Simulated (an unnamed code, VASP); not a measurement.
## Mo (110) in two plane-wave programs

Wanted: the spread between two codes on one cell, functional and k mesh. Other levels of theory on this material are compared in a session of their own. Valence electrons are named where the data sets of a main pair hold unlike numbers.

Program: the unnamed code. Level of theory: plane waves, with VASP 6.6.1 beside it; PBE. Results are calculated unless marked as measured.

In doubt: too few empty bands were carried (step 2), so the values of those runs are not to be relied on.

### Step 1. Starting point

The cell holds 7 atoms: 7 Mo. Cell: a = 2.728 Å, b = 2.728 Å, c = 31.364 Å, α = 90.0°, β = 90.0°, γ = 70.5°. Vacuum lies along c.

Coordinates:

```cif
data_structure
_symmetry_space_group_name_H-M 'P 1'
_symmetry_Int_Tables_number 1
_cell_length_a 2.7280
_cell_length_b 2.7280
_cell_length_c 31.3643
_cell_angle_alpha 90.000
_cell_angle_beta 90.000
_cell_angle_gamma 70.529
_cell_volume 220.06
loop_
_atom_site_label
_atom_site_type_symbol
_atom_site_fract_x
_atom_site_fract_y
_atom_site_fract_z
_atom_site_occupancy
Mo1 Mo 0.00000 0.00000 0.28695 1
Mo2 Mo 0.50000 0.50000 0.35797 1
Mo3 Mo 0.00000 0.00000 0.42898 1
Mo4 Mo 0.50000 0.50000 0.50000 1
Mo5 Mo 0.00000 0.00000 0.57102 1
Mo6 Mo 0.50000 0.50000 0.64203 1
Mo7 Mo 0.00000 0.00000 0.71305 1
```

### Step 2. The unnamed code: single point, PBE

The unnamed code runs on its default PAW (the set named soft_2) files.

With cell and atoms fixed, the geometry can't cause a difference; cores, projectors, grids and the points listed under the comparison can.

input.yaml

```yaml
crystal:
  lattice:
    - [2.2273863607, -1.575, 0.0]
    - [2.2273863607, 1.575, 0.0]
    - [0.0, 0.0, 31.3643181644]
  atoms:
    - { symbol: Mo, position: [0.0, 0.0, 0.2869502838] }
    - { symbol: Mo, position: [0.5, 0.5, 0.3579668559] }
    - { symbol: Mo, position: [0.0, 0.0, 0.4289834279] }
    - { symbol: Mo, position: [0.5, 0.5, 0.5] }
    - { symbol: Mo, position: [0.0, 0.0, 0.5710165721] }
    - { symbol: Mo, position: [0.5, 0.5, 0.6420331441] }
    - { symbol: Mo, position: [0.0, 0.0, 0.7130497162] }
hamiltonian:
  xc: pbe
  pseudopotentials: { kind: paw }
kpoints:
  mp_grid: { grid: [10, 10, 1] }
scf:
  occupations: { method: methfessel_paxton, width: 0.1 }
  n_extra_bands: 5
efield:
  axis: 3
  dipole_correction: true
  ramp_width: 0.04
output:
  forces: true
  eigenvalues: true
  write_density: true
  write_potential: true
  elf: true
  volumetric_format: npy
```

On the command line:

```sh
> dft run input.yaml --threads 4 --pin off --max-ram 9216MiB --backend cpu --events-out ev --progress --plain --runs-dir out
```

Numbers of over 12 decimals in the logs are rounded to 6 here.

What it wrote:

```text
scf.n_extra_bands = 5 over 49 filled bands (N_el = 98.0): the run solves 54 bands
Engine: dft, aarch64-unknown-linux-gnu
Pseudopotentials: kind: paw
Pseudopotential: Mo, paw, valence charge 14, recommended cutoff 420 eV (normal), Mo.paw
Functional definition: PBE
  parameter kappa = 0.804
  parameter beta = 0.066725
  exchange = pbe_x(kappa = kappa, mu = beta*pi^2/3)
  correlation = pbe_c(beta = beta)
Crystal: 7 atoms, lattice volume = 220.060 Å³
Basis set: ecut = 420 eV, 4371 PW (Γ), exchange–correlation on 40×40×432 points (8 copies of the dense FFT grid, shifted against one another)
Bands: 54, of which v1, the nominal top of the filled ones, is band 49 counted from 1 (48 counted from 0)
Symmetry: 4 space group operations
k-points: 31 of 100
Non-local potential: Mo, projectors of the file, l = 0: 3, l = 1: 2, l = 2: 2, l = 3: 1
PAW form: soft (Blöchl's): semilocal exchange-correlation on the pseudo side does not see the compensation charge
PAW one-centre angular grid: Mo, 590 points (default); XC on 64 Gauss nodes
Initial density: superposition of atomic densities (neutral atoms: chi_scale 0, normalization atom), corrected by the library's trained network
Initial wavefunctions: pseudopotential atomic-orbital guess
Functional: x = pbe(κ = 0.804, μ = 0.219515), c = pbe(β = 0.066725)
SCF iter   1: F=—  HF=-34689.599134 eV  |F-HF|=—  |Δ(HF+E_count)|=         —  Δρ=3.61e-3  dr2=7.95e-2  ethr=1.77e-3  p=0.000 e·Å  D=5.29e-14 V/Å  ΔV_dip=-0.00 eV  dr2_dipole=1.69e-6  V_vac-E_F(+/−)=4.86/4.86 eV  ⟨swp⟩=8.6  Hψ=8364  notcnv=0
efield: sawtooth ramp at fractional position 0.9800 (placed from the atoms, in the widest stretch of the axis that holds none; the zero of the levels goes with the place), width 0.0400; the density the first Hamiltonian is built on has a dipole p = 0.000 e·Å; the dipole correction subtracts the counter field D = 5.29e-14 V/Å, which shifts the + side's vacuum level by -0.00 eV against the − side's; the planar-averaged density in the ramp window peaks in size at 1.5e-5 e/Å³
preconditioner: auto → LDOS  [metal: Δε(μ)=0.010 eV  Ē_g=3.585 eV  σ=0.100 eV  W_gap=0.09  n_scr=22 (ndim 8)  ℏωp=16.2 eV  f_vac=0.453  D(μ)=9.03/eV (n_scr^D=78)  β→1.0]
SCF iter   2: F=—  HF=-34689.597034 eV  |F-HF|=—  |Δ(HF+E_count)|=   2.10e-3  S|Δr|=    0.00e0  Δρ=1.34e-3  dr2=7.21e-3  ethr=8.11e-5  p=-0.000 e·Å  D=-6.40e-6 V/Å  ΔV_dip=0.00 eV  dr2_dipole=1.30e-6  V_vac-E_F(+/−)=4.72/4.72 eV  ⟨swp⟩=2.2  Hψ=2643  notcnv=0  defer=2
SCF iter   3: F=—  HF=-34689.596410 eV  |F-HF|=—  |Δ(HF+E_count)|=   6.24e-4  S|Δr|=    0.00e0  Δρ=5.11e-4  dr2=2.05e-3  ethr=7.36e-6  p=-0.000 e·Å  D=-3.25e-6 V/Å  ΔV_dip=0.00 eV  dr2_dipole=2.36e-7  V_vac-E_F(+/−)=4.72/4.72 eV  ⟨swp⟩=3.1  Hψ=3164  notcnv=0  defer=2
SCF iter   4: F=—  HF=-34689.596170 eV  |F-HF|=—  |Δ(HF+E_count)|=   2.40e-4  S|Δr|=    0.00e0  Δρ=1.50e-4  dr2=1.63e-4  ethr=2.09e-6  p=-0.000 e·Å  D=-1.85e-6 V/Å  ΔV_dip=0.00 eV  dr2_dipole=5.28e-8  V_vac-E_F(+/−)=4.70/4.70 eV  ⟨swp⟩=2.7  Hψ=2705  notcnv=0  defer=2
SCF iter   5: F=—  HF=-34689.596179 eV  |F-HF|=—  |Δ(HF+E_count)|=   9.27e-6  S|Δr|=    0.00e0  Δρ=4.97e-5  dr2=2.91e-5  ethr=1.66e-7  p=-0.000 e·Å  D=-1.03e-6 V/Å  ΔV_dip=0.00 eV  dr2_dipole=3.13e-9  V_vac-E_F(+/−)=4.69/4.69 eV  ⟨swp⟩=2.4  Hψ=2510  notcnv=0  defer=2
SCF iter   6: F=—  HF=-34689.596539 eV  |F-HF|=—  |Δ(HF+E_count)|=   3.60e-4  S|Δr|=    0.00e0  Δρ=1.89e-5  dr2=2.87e-6  ethr=2.97e-8  p=-0.000 e·Å  D=-4.99e-7 V/Å  ΔV_dip=0.00 eV  dr2_dipole=5.15e-13  V_vac-E_F(+/−)=4.69/4.69 eV  ⟨swp⟩=2.2  Hψ=2271  notcnv=0  defer=2
SCF iter   7: F=—  HF=-34689.596539 eV  |F-HF|=—  |Δ(HF+E_count)|=   4.48e-7  S|Δr|=    0.00e0  Δρ=6.55e-6  dr2=3.62e-7  ethr=2.92e-9  p=-0.000 e·Å  D=-2.13e-7 V/Å  ΔV_dip=0.00 eV  dr2_dipole=1.46e-10  V_vac-E_F(+/−)=4.68/4.68 eV  ⟨swp⟩=2.5  Hψ=2546  notcnv=0  defer=2
SCF iter   8: F=-34689.596539 eV  HF=-34689.596539 eV  |F-HF|=1.24e-8  |Δ(HF+E_count)|=   8.69e-8  S|Δr|=    0.00e0  Δρ=3.50e-6  dr2=5.41e-8  ethr=1.02e-10  p=-0.000 e·Å  D=-6.47e-8 V/Å  ΔV_dip=0.00 eV  dr2_dipole=1.49e-11  V_vac-E_F(+/−)=4.68/4.68 eV  ⟨swp⟩=18.2  Hψ=15356  notcnv=0
WARN: the bands leave out some 8.385e-3 electrons a cell, over the threshold 1e-3 (by scf.eigensolver.empty_state_threshold): the first level above them, at 8.2980 eV, would hold 1.499e-3 of 2 at k-index 15, k = (0.2000, 0.2000, 0.0000) — raise scf.n_extra_bands (try 59 bands in all)
SCF 1 converged in 8 iterations: F = -34689.596539 eV  dr2 = 5.41e-8
  greatest PAW one-centre occupation: 0.998 electrons in one spin orbital (limit 2), on the Mo atom at site 6 (counted from 0), in its partial waves of l = 0
WARN: The output density's exchange-correlation potential varies sharply where the density is thin. Do not read a vacuum level from v_tot or v_xc, or from such a field of the output density. On a cell that repeats whose density bears no net charge and no dipole along the vacuum's axis use v_es (v_loc + v_h of the components); under efield.dipole_correction with no amplitude use v_es + v_field, which holds any externa [...]
SCF converged after 8 iterations
Stability not checked: this state was not tested for a lower state beside it, because cold or Methfessel-Paxton smearing, or corrected tetrahedra, fill the levels in a way that the test cannot read (fill_not_monotonic; see scf.lower_state_search)
Free energy (F): -34689.596539 eV
Harris-Foulkes:  -34689.596539 eV  (|F-HF|=1.24e-8)
Internal energy: -34689.589731 eV  (E = F + TS)
E sigma→0 (E₀):  -34689.594837 eV
Entropy (-TS):   -0.006809 eV (-0.973 meV/atom)
Fermi energy:    8.214156 eV
Dipole field:    D = -0.000005 V/Å  (p = -0.000006 e·Å, saw-weighted, corrected)
Work function:   Φ+ = 4.6808 eV   Φ− = 4.6806 eV
Levels:          The Fermi level and band energies are counted from a zero that moves with the ramp; work functions are not
--- Per-component energies (eV) ---
  E_band       = -1639.196548
  E_kinetic    = 3080.740648
  E_local      = -171272.933903  (includes V_loc(G=0)·N_el)
  E_nonlocal   = 1000.619659
  E_hartree    = 84079.249795
  E_xc         = -1281.027707
  E_vxc        = -1598.418629  (∫ρ·V_xc dr)
  E_paw        = -22408.872625  (= ΣΔE_a)
  E_vpaw       = -1007.707492  (= ΣTr[D̂ρ^β])
  E_aug_tail   = 0.000297  (compensation charges beyond the density's cutoff)
  E_efield     = 0.000000  (sawtooth field / dipole correction)
  E_vefield    = 0.000000  (∫n·V_field dr)
  E_ewald      = 72112.634106
  E_smearing   = -0.006809  (= −TS)
  E_closure    = -0.000000  (closes the sum)
  Σ components = -34689.596539   (vs F -34689.596539, Δ=0.00e0)
--- Forces (eV/Å), atoms counted from 1 ---
  atom   1  Mo     0.00000000     0.00000000     0.53441494
  atom   2  Mo     0.00000000    -0.00000000    -0.64157811
  atom   3  Mo     0.00000000    -0.00000000    -0.07000866
  atom   4  Mo     0.00000000    -0.00000000    -0.00000030
  atom   5  Mo     0.00000000     0.00000000     0.07000956
  atom   6  Mo     0.00000000     0.00000000     0.64157851
  atom   7  Mo     0.00000000    -0.00000000    -0.53441461
  max |Σ_I F_I| component: 1.32e-6 eV/Å
--- Band table (eV; the first three rows and the last of 31) ---
  k-point 0: bands = [... 45 lower, 6.8376, 7.0152, 7.1701, 7.5478, 8.0439, 8.4040, 8.8941, 9.3272, ... 1 higher]
  k-point 1: bands = [... 45 lower, 6.7627, 7.1106, 7.2257, 7.5809, 7.8475, 8.2889, 8.5490, 8.8200, ... 1 higher]
  k-point 2: bands = [... 45 lower, 6.5560, 6.7863, 7.1705, 7.2686, 8.0885, 8.1728, 8.6774, 9.1129, ... 1 higher]
  k-point 30: bands = [... 45 lower, 8.5910, 8.6688, 9.0617, 9.1468, 9.3364, 9.5041, 9.7094, 10.4757, ... 1 higher]
```

The job ended after 12 s (4 threads of Arm Neoverse V1, shared host; peak memory 0.73 GiB).

In the SCF lines HF is the Harris–Foulkes energy and dr2 the Hartree energy of the density residual, in eV; the loop may stop once dr2 is under the threshold and the program's other checks hold. Hψ counts applications of the Hamiltonian.

### Step 3. VASP: single point, PBE

The same cell, functional, mesh and smearing now go to VASP, with its own data sets.

Lines of VASP's logs that name or quote its potential files are left out.

INCAR

```
SYSTEM = Mo
PREC = Normal
ENCUT = 350
EDIFF = 1E-06
NELM = 120
ISMEAR = 1
SIGMA = 0.1
LREAL = .FALSE.
ALGO = Normal
GGA = PE
NBANDS = 28
LORBIT = 11
LWAVE = .FALSE.
LCHARG = .FALSE.
KPAR = 4
IDIPOL = 3
LDIPOL = .TRUE.
DIPOL = 0.5 0.5 0.5
LVHAR = .TRUE.
LVACPOTAV = .TRUE.
```

POSCAR

```
Mo
1.0
    2.2273863607     -1.5750000000      0.0000000000
    2.2273863607      1.5750000000      0.0000000000
    0.0000000000      0.0000000000     31.3643181644
Mo
7
Direct
    0.0000000000      0.0000000000      0.2869502838
    0.5000000000      0.5000000000      0.3579668559
    0.0000000000      0.0000000000      0.4289834279
    0.5000000000      0.5000000000      0.5000000000
    0.0000000000      0.0000000000      0.5710165721
    0.5000000000      0.5000000000      0.6420331441
    0.0000000000      0.0000000000      0.7130497162
```

KPOINTS

```
Automatic mesh
0
Gamma
10 10 1
0 0 0
```

The projector-augmented-wave data sets are Mo (PBE family, release 64).

On the command line:

```sh
> mpirun -np 4 vasp_std
```

What it wrote:

```text
[banner, memory and clock lines left out]
running    4 mpi-ranks, on    1 nodes
 distrk:  each k-point on    1 cores,    4 groups
 distr:  one band on    1 cores,    1 groups

 POSCAR found type information on POSCAR Mo
 POSCAR found :  1 types and       7 ions
 LDA part: xc-table for (Slater+PW92), standard interpolation
 POSCAR, INCAR and KPOINTS ok, starting setup
 FFT: planning ... GRIDC
 FFT: planning ... GRID_SOFT
 FFT: planning ... GRID
 WAVECAR not read
 entering main loop
       N       E                     dE             d eps       ncg     rms          rms(c)
DAV:   1     0.161334488662E+03    0.16133E+03   -0.13895E+04  1744   0.900E+02
DAV:   2    -0.598190329080E+02   -0.22115E+03   -0.21064E+03  2320   0.229E+02
DAV:   3    -0.785566238935E+02   -0.18738E+02   -0.18006E+02  2508   0.589E+01
DAV:   4    -0.797030316014E+02   -0.11464E+01   -0.11049E+01  2760   0.137E+01
DAV:   5    -0.797645909023E+02   -0.61559E-01   -0.59617E-01  2748   0.259E+00    0.349E+01
DAV:   6    -0.936553049814E+02   -0.13891E+02   -0.13600E+02  3140   0.419E+01    0.282E+01
DAV:   7    -0.127618132941E+03   -0.33963E+02   -0.10006E+03  3264   0.970E+01    0.420E+01
DAV:   8    -0.879831203893E+02    0.39635E+02   -0.19911E+02  2584   0.618E+01    0.228E+01
DAV:   9    -0.739297504443E+02    0.14053E+02   -0.17425E+02  3168   0.417E+01    0.871E+00
DAV:  10    -0.742959671239E+02   -0.36622E+00   -0.33121E+01  2748   0.208E+01    0.620E+00
DAV:  11    -0.744172664478E+02   -0.12130E+00   -0.27934E+00  2816   0.714E+00    0.583E+00
DAV:  12    -0.744193504877E+02   -0.20840E-02   -0.25942E-01  2832   0.160E+00    0.575E+00
DAV:  13    -0.743669180461E+02    0.52432E-01   -0.59228E-02  2512   0.830E-01    0.529E+00
DAV:  14    -0.741496310573E+02    0.21729E+00   -0.48983E-01  2376   0.314E+00    0.296E+00
[...]
DAV:  30    -0.740451462582E+02   -0.24246E-05    0.12770E-05  2248   0.105E-02    0.105E-02
DAV:  31    -0.740451469810E+02   -0.72276E-06    0.14937E-05  1396   0.745E-03    0.484E-03
DAV:  32    -0.740451481380E+02   -0.11570E-05    0.12690E-05  1452   0.531E-03    0.203E-03
DAV:  33    -0.740451488041E+02   -0.66607E-06    0.11986E-05  1260   0.450E-03    0.217E-03
DAV:  34    -0.740451484162E+02    0.38787E-06    0.11475E-05  1188   0.359E-03    0.141E-03
DAV:  35    -0.740451490652E+02   -0.64899E-06    0.10869E-05  1220   0.357E-03    0.214E-03
DAV:  36    -0.740451482823E+02    0.78288E-06    0.10837E-05  1168   0.275E-03    0.156E-03
DAV:  37    -0.740451474397E+02    0.84264E-06    0.98057E-06  1164   0.135E-03
|                                                                             |
|           W    W    AA    RRRRR   N    N  II  N    N   GGGG   !!!           |
|           W    W   A  A   R    R  NN   N  II  NN   N  G    G  !!!           |
|           W    W  A    A  R    R  N N  N  II  N N  N  G       !!!           |
|           W WW W  AAAAAA  RRRRR   N  N N  II  N  N N  G  GGG   !            |
|           WW  WW  A    A  R   R   N   NN  II  N   NN  G    G                |
|           W    W  A    A  R    R  N    N  II  N    N   GGGG   !!!           |
|                                                                             |
|     Did not find any points to average over, which means that no vacuum     |
|     field-free region was found. Please increase the size of  your cell     |
|     in the dimension of the dipole correction to obtain accurate            |
|     workfunction values.                                                    |
|                                                                             |

|                                                                             |
|               ----> ADVICE to this user running VASP <----                  |
|                                                                             |
|     Your highest band is occupied at some k-points! Unless you are          |
|     performing a calculation for an insulator or semiconductor, without     |
|     unoccupied bands, you have included TOO FEW BANDS!! Please increase     |
|     the parameter NBANDS in file INCAR to ensure that the highest band      |
|     is unoccupied at all k-points. It is always recommended to include      |
|     a few unoccupied bands to accelerate the convergence of                 |
|     molecular-dynamics runs (even for insulators or semiconductors),        |
|     since the presence of unoccupied bands improves wavefunction            |
|     prediction and helps to suppress 'band-crossings'.                      |
|                                                                             |

   1 F= -.74045147E+02 E0= -.74043110E+02  d E =-.611352E-02
```

### Rerun: too few bands and LASPH was left off

The log of VASP's single point in step 3 has this warning:

```text
 -----------------------------------------------------------------------------
|                                                                             |
|               ----> ADVICE to this user running VASP <----                  |
|                                                                             |
|     Your highest band is occupied at some k-points! Unless you are          |
|     performing a calculation for an insulator or semiconductor, without     |
|     unoccupied bands, you have included TOO FEW BANDS!! Please increase     |
|     the parameter NBANDS in file INCAR to ensure that the highest band      |
|     is unoccupied at all k-points. It is always recommended to include      |
|     a few unoccupied bands to accelerate the convergence of                 |
|     molecular-dynamics runs (even for insulators or semiconductors),        |
|     since the presence of unoccupied bands improves wavefunction            |
|     prediction and helps to suppress 'band-crossings'.                      |
|                                                                             |
 -----------------------------------------------------------------------------
```

With 28 bands, the top one's occupation isn't zero at some k points. With no empty band above it, the run can't tell whether further states should be occupied. If they should, the Fermi level and all that follows from it are off.

The input of the same run doesn't set LASPH, which is off by default. Inside the PAW spheres, exchange and correlation then miss part of what the density's non-spherical shape contributes. That usually matters most for d and f shells, such as those of Mo, and VASP doesn't warn of it.

The log of the same run has this warning:

```text
 -----------------------------------------------------------------------------
|                                                                             |
|           W    W    AA    RRRRR   N    N  II  N    N   GGGG   !!!           |
|           W    W   A  A   R    R  NN   N  II  NN   N  G    G  !!!           |
|           W    W  A    A  R    R  N N  N  II  N N  N  G       !!!           |
|           W WW W  AAAAAA  RRRRR   N  N N  II  N  N N  G  GGG   !            |
|           WW  WW  A    A  R   R   N   NN  II  N   NN  G    G                |
|           W    W  A    A  R    R  N    N  II  N    N   GGGG   !!!           |
|                                                                             |
|     Did not find any points to average over, which means that no vacuum     |
|     field-free region was found. Please increase the size of  your cell     |
|     in the dimension of the dipole correction to obtain accurate            |
|     workfunction values.                                                    |
|                                                                             |
 -----------------------------------------------------------------------------
```

Levels are measured from the potential in the vacuum, so it has to be flat there. Widening the vacuum shows whether it was wide enough.

The rerun has more bands, turns LASPH on and has 16 Å more vacuum, with the slab unchanged. Changes to INCAR:

```diff
-NBANDS = 28
+NBANDS = 48
+LASPH = .TRUE.
```

Started by `mpirun -np 4 vasp_std`, it ends with:

```text
DAV:  30    -0.740560920988E+02   -0.48145E-05   -0.96572E-08  2352   0.959E-04    0.962E-04
DAV:  31    -0.740560933237E+02   -0.12248E-05   -0.19140E-08  2304   0.360E-04    0.532E-04
DAV:  32    -0.740560941142E+02   -0.79059E-06   -0.34715E-08  2136   0.566E-04
```

The runs of the test:

| run | bands | LASPH | cell height (Å) | work function, upper face (eV) |
| --- | --- | --- | --- | --- |
| first run | 28 | off | 31.4 | 4.695 |
| the same again | 28 | off | 31.4 | 4.695 |
| test | 40 | on | 39.4 | 4.699 |
| rerun | 48 | on | 47.4 | 4.700 |

The last step of the series changes these results by at most 0.002 eV, which is about how well the rerun is converged in these settings. The warning on the bands is gone from the rerun's log. The rerun's log still has the warning on the vacuum. The first run was on 4 MPI ranks of AMD EPYC 7R43 (Zen 3), shared host. The new runs used another build of VASP 6.6.1, on 4 MPI ranks of AMD EPYC (Zen 3) in a virtual machine, shared host.

The work function at the upper face goes from 4.695 to 4.700 eV (+0.1 %). The other numbers above are still those of the first settings.

(Continued in part 2 of 2.)

[Lines on the potential files, build, host, timing and source positions are cut from VASP's logs without a mark.]

[Logs are printed without paths, hosts, clocks, repeated set-up lines and the standing remarks that a program may print on its own settings, such as how far it seeks lower states.]

[Hosts, paths, dates, database ids (printed as entryN), source tags and the programs' standing remarks are cut or masked in the printed files.]

[VASP runs that did not converge can be left out without a line of their own.]
